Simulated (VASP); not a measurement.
# SrMg2 (Fd-3m) in VASP: settings compared, part 2 of 2

VASP 6.6.1. The steps go on from the part before.

### 3 Relaxation of cell and atoms, LDA

File INCAR:

```
  ALGO = Normal
  EDIFF = 1E-6
  EDIFFG = -0.01
  ENCUT = 600
  GGA = CA
  IBRION = 2
  ISIF = 3
  ISMEAR = 1
  LASPH = T
  LCHARG = F
  LREAL = F
  LWAVE = F
  NELM = 60
  NSW = 60
  PREC = Accurate
  SIGMA = 0.1
```

File KPOINTS:

```
k-points
0
Gamma
  4 4 4
```

File POSCAR:

```
SrMg2
1.0
    0.0000000000      4.5447570000      4.5447570000
    4.5447570000      0.0000000000      4.5447570000
    4.5447570000      4.5447570000      0.0000000000
Sr Mg
2 4
Direct
    0.5000000000      0.5000000000      0.5000000000
    0.7500000000      0.7500000000      0.7500000000
    0.1250000000      0.1250000000      0.6250000000
    0.1250000000      0.6250000000      0.1250000000
    0.6250000000      0.1250000000      0.1250000000
    0.1250000000      0.1250000000      0.1250000000
```

Potentials or basis: VASP PAW LDA potentials, release 64 (Sr_sv, Mg).

Started as:

```bash
cat potpaw_LDA.64/Sr_sv/POTCAR potpaw_LDA.64/Mg/POTCAR > POTCAR
mpirun -np 1 vasp_std > vasp.out
```

OUTCAR:

```text
EDIFF = 1E-6
   EDIFFG = -0.01
   ENCUT = 600
   GGA = CA
   IBRION = 2
   ISIF = 3
   ISMEAR = 1
   LASPH = T
   LREAL = F
   NELM = 60
   NSW = 60
   PREC = Accurate

 ion  position               nearest neighbor table
   1  0.500  0.500  0.500-   6 3.77   6 3.77   6 3.77   3 3.77   4 3.77   5 3.77   4 3.77   5 3.77
                             3 3.77   3 3.77   5 3.77   4 3.77   2 3.94   2 3.94   2 3.94   2 3.94
   2  0.750  0.750  0.750-   3 3.77   4 3.77   5 3.77   6 3.77   6 3.77   6 3.77   3 3.77   5 3.77
                             5 3.77   3 3.77   4 3.77   4 3.77   1 3.94   1 3.94   1 3.94   1 3.94
   3  0.125  0.125  0.625-   6 3.21   4 3.21   5 3.21   6 3.21   4 3.21   5 3.21   1 3.77   2 3.77
                             1 3.77   2 3.77   1 3.77   2 3.77
   4  0.125  0.625  0.125-   6 3.21   3 3.21   3 3.21   5 3.21   6 3.21   5 3.21   1 3.77   2 3.77
                             1 3.77   2 3.77   1 3.77   2 3.77
   5  0.625  0.125  0.125-   6 3.21   3 3.21   4 3.21   3 3.21   4 3.21   6 3.21   1 3.77   2 3.77
                             2 3.77   1 3.77   2 3.77   1 3.77
   6  0.125  0.125  0.125-   3 3.21   4 3.21   5 3.21   3 3.21   4 3.21   5 3.21   1 3.77   2 3.77
                             1 3.77   2 3.77   1 3.77   2 3.77

  LATTYP: Found a face centered cubic cell.
 ALAT       =     9.0895140000

  Lattice vectors:

 A1 = (   0.0000000000,   4.5447570000,   4.5447570000)
 A2 = (   4.5447570000,   0.0000000000,   4.5447570000)
 A3 = (   4.5447570000,   4.5447570000,   0.0000000000)

Analysis of symmetry for initial positions (statically):
=====================================================================
 Subroutine PRICEL returns:
 Original cell was already a primitive cell.

 Routine SETGRP: Setting up the symmetry group for a
 face centered cubic supercell.

 Subroutine GETGRP returns: Found 48 space group operations
 (whereof 24 operations were pure point group operations)
 out of a pool of 48 trial point group operations.

The static configuration has the point symmetry T_d .
 The point group associated with its full space group is O_h .

Analysis of symmetry for dynamics (positions and initial velocities):
=====================================================================
 Subroutine PRICEL returns:
 Original cell was already a primitive cell.

[... 114 lines left out ...]
   ISMEAR =     1;   SIGMA  =   0.10  broadening in eV -4-tet -1-fermi 0-gaus
   EFERMI_NEDOS =   21; number of points for ismear=-14 and -15
   IALGO  =     38    algorithm
   IMIX   =      4    mixing-type and parameters
     AMIX     =   0.40;   BMIX     =  1.00
     AMIX_MAG =   1.60;   BMIX_MAG =  1.00
  volume/ion in A,a.u.               =      31.29       211.16
  Fermi-wavevector in a.u.,A,eV,Ry     =   0.868174  1.640611 10.255069  0.753726
  Thomas-Fermi vector in A             =   1.986814
   LORBIT       =      0    0 simple, 1 ext, 2 COOP (PROOUT), +10 PAW based schemes
   GGA     = CA    functional components
   LHFCALC =     F    Hartree Fock is set to
   AEXX    =    0.0000 exact exchange contribution
   IVDW    =     0    specifies the selected vdW correction
   LEPSILON=     F    determine dielectric tensor
   LRPA    =     F    only Hartree local field effects (RPA)
 conjugate gradient relaxation of ions
 non-spin polarized calculation
 Methfessel and Paxton  Order N= 1 SIGMA  =   0.10
  energy-cutoff  :      600.00
  volume of cell :      187.74
 maximum number of plane-waves:      6314
 NGX is ok and might be reduce to    54
   NGX = 25   NGY = 25   NGZ = 25

--------------------------------------- Ionic step        1  -------------------------------------------

 number of electron      28.0000000 magnetization

 Free energy of the ion-electron system (eV)
  ---------------------------------------------------
  ext. energy  EPLUGINS =         0.00000000
  ---------------------------------------------------
  free energy    TOTEN  =       -11.67650327 eV

  energy without entropy =      -11.66258118  energy(sigma->0) =      -11.67186258

------------------------ aborting loop because EDIFF is reached ----------------------------------------

  FORCE on cell =-STRESS in cart. coord.  units (eV):
  Direction    XX          YY          ZZ          XY          YZ          ZX
  --------------------------------------------------------------------------------------
  -------------------------------------------------------------------------------------
  Total       -2.4750355     -2.4750355     -2.4750355     -0.0000000     -0.0000000      0.0000000
  in kB      -21.1217558    -21.1217558    -21.1217558     -0.0000000     -0.0000000      0.0000000
  external PRESSURE =     -21.1217558 kB  Pullay stress =       0.0000000 kB
[... 67 lines left out ...]
--------------------------------------- Ionic step        3  -------------------------------------------

 number of electron      28.0000001 magnetization

 Free energy of the ion-electron system (eV)
  ---------------------------------------------------
  ext. energy  EPLUGINS =         0.00000000
  ---------------------------------------------------
  free energy    TOTEN  =       -11.78120232 eV

  energy without entropy =      -11.76460536  energy(sigma->0) =      -11.77567000

 E-fermi :   2.3955     XC(G=0):  -8.6300

 val. band max:        2.3682430652   @ k =  -0.2500   0.2500   0.0000
 cond. band min:       2.4049738365   @ k =   0.5000   0.2500   0.0000
 fundamental gap:      0.0367307713
 Fermi energy:         2.3955139241

 k-point     1 :       0.0000    0.0000    0.0000
  band No.  band energies     occupation
      1     -33.2936      2.00000
      2     -33.2521      2.00000
      3     -15.5017      2.00000
      4     -15.5017      2.00000
      5     -15.5017      2.00000
      6     -15.3422      2.00000
[... 190 lines left out ...]
  FREE ENERGIE OF THE ION-ELECTRON SYSTEM (eV)
  ---------------------------------------------------
  free  energy   TOTEN  =       -11.7812023188 eV

  energy  without entropy=      -11.7646053595  energy(sigma->0) =      -11.77567000

 reached required accuracy - stopping structural energy minimisation
```

CONTCAR:

```text
SrMg2
   1.00000000000000
    -0.0000000000000000    4.4232030702267648    4.4232030702267648
     4.4232030702267648   -0.0000000000000000    4.4232030702267648
     4.4232030702267648    4.4232030702267648    0.0000000000000000
  Sr              Mg
     2     4
Direct
     0.5000000000000000    0.5000000000000000    0.5000000000000000
     0.7500000000000000    0.7500000000000000    0.7500000000000000
     0.1250000000000000    0.1250000000000000    0.6250000000000000
     0.1250000000000000    0.6250000000000000    0.1250000000000000
     0.6250000000000000    0.1250000000000000    0.1250000000000000
     0.1250000000000000    0.1250000000000000    0.1250000000000000

  0.00000000E+00  0.00000000E+00  0.00000000E+00
  0.00000000E+00  0.00000000E+00  0.00000000E+00
  0.00000000E+00  0.00000000E+00  0.00000000E+00
  0.00000000E+00  0.00000000E+00  0.00000000E+00
  0.00000000E+00  0.00000000E+00  0.00000000E+00
  0.00000000E+00  0.00000000E+00  0.00000000E+00
```

Run time: 92 s. Hardware: 1 thread of Intel Xeon Platinum 8488C (Sapphire Rapids), shared host; peak memory 0.33 GiB.

Results:

```yaml
Free_energy: -11.7812 eV
Relaxed_volume: 28.85 Å³/atom
Relaxed_cell: a = 6.255 Å, b = 6.255 Å, c = 6.255 Å, α = 60.00°, β = 60.00°, γ = 60.00°
Space_group_after_relaxing_to_0.1_Å: Fd-3m (No. 227)
Energy_gained_by_relaxing: 17.4 meV/atom
Ionic_steps: 3
Pressure_after_relaxing: 0.0 GPa
```

The path:
```
step  energy change (eV)  largest force (eV/Å)  pressure (GPa)  volume (Å³)
   1              0.0000                0.0000           -2.11       187.74
   2             -0.0969                0.0000           -0.64       176.76
   3             -0.1047                0.0000           -0.03       173.08
```

Final structure:
```xyz
6
Lattice="0.0000 4.4232 4.4232 4.4232 0.0000 4.4232 4.4232 4.4232 0.0000" Properties=species:S:1:pos:R:3 pbc="T T T"
Sr    4.4232    4.4232    4.4232
Sr    6.6348    6.6348    6.6348
Mg    3.3174    3.3174    1.1058
Mg    3.3174    1.1058    3.3174
Mg    1.1058    3.3174    3.3174
Mg    1.1058    1.1058    1.1058
```

Caveat: the highest band isn't always empty, so the run may have too few bands.

Checking the settings:

The output of one of the VASP runs behind these results (SrMg2, LDA, 4×4×4 mesh) holds a warning:

```
Your highest band is occupied at some k-points! Unless you are
performing a calculation for an insulator or semiconductor, without
unoccupied bands, you have included TOO FEW BANDS!! Please increase
the parameter NBANDS in file INCAR to ensure that the highest band
is unoccupied at all k-points. It is always recommended to include
a few unoccupied bands to accelerate the convergence of
molecular-dynamics runs (even for insulators or semiconductors),
since the presence of unoccupied bands improves wavefunction
prediction and helps to suppress 'band-crossings'.
```

With 18 bands the highest one wasn't always empty. A run without an empty band can't tell whether further states should be occupied, and if they should, its results are off.

The run was repeated with this line in the INCAR, and nothing else changed:

```
NBANDS = 26
```

The warning no longer appears.

|  | first run | second run |
| --- | --- | --- |
| energy per atom, σ → 0 (eV) | -1.9626 | -1.9626 |
| relaxed volume per atom (Å³) | 28.85 | 28.84 |
| relaxed length of the first cell vector (Å) | 6.255 | 6.255 |

Here the values hardly move, which could only be known by checking.

Both runs used VASP 6.6.1, the later one in a build with local bug fixes. The second took 114 s on one core of an Intel Xeon 6975P-C, on a shared host.
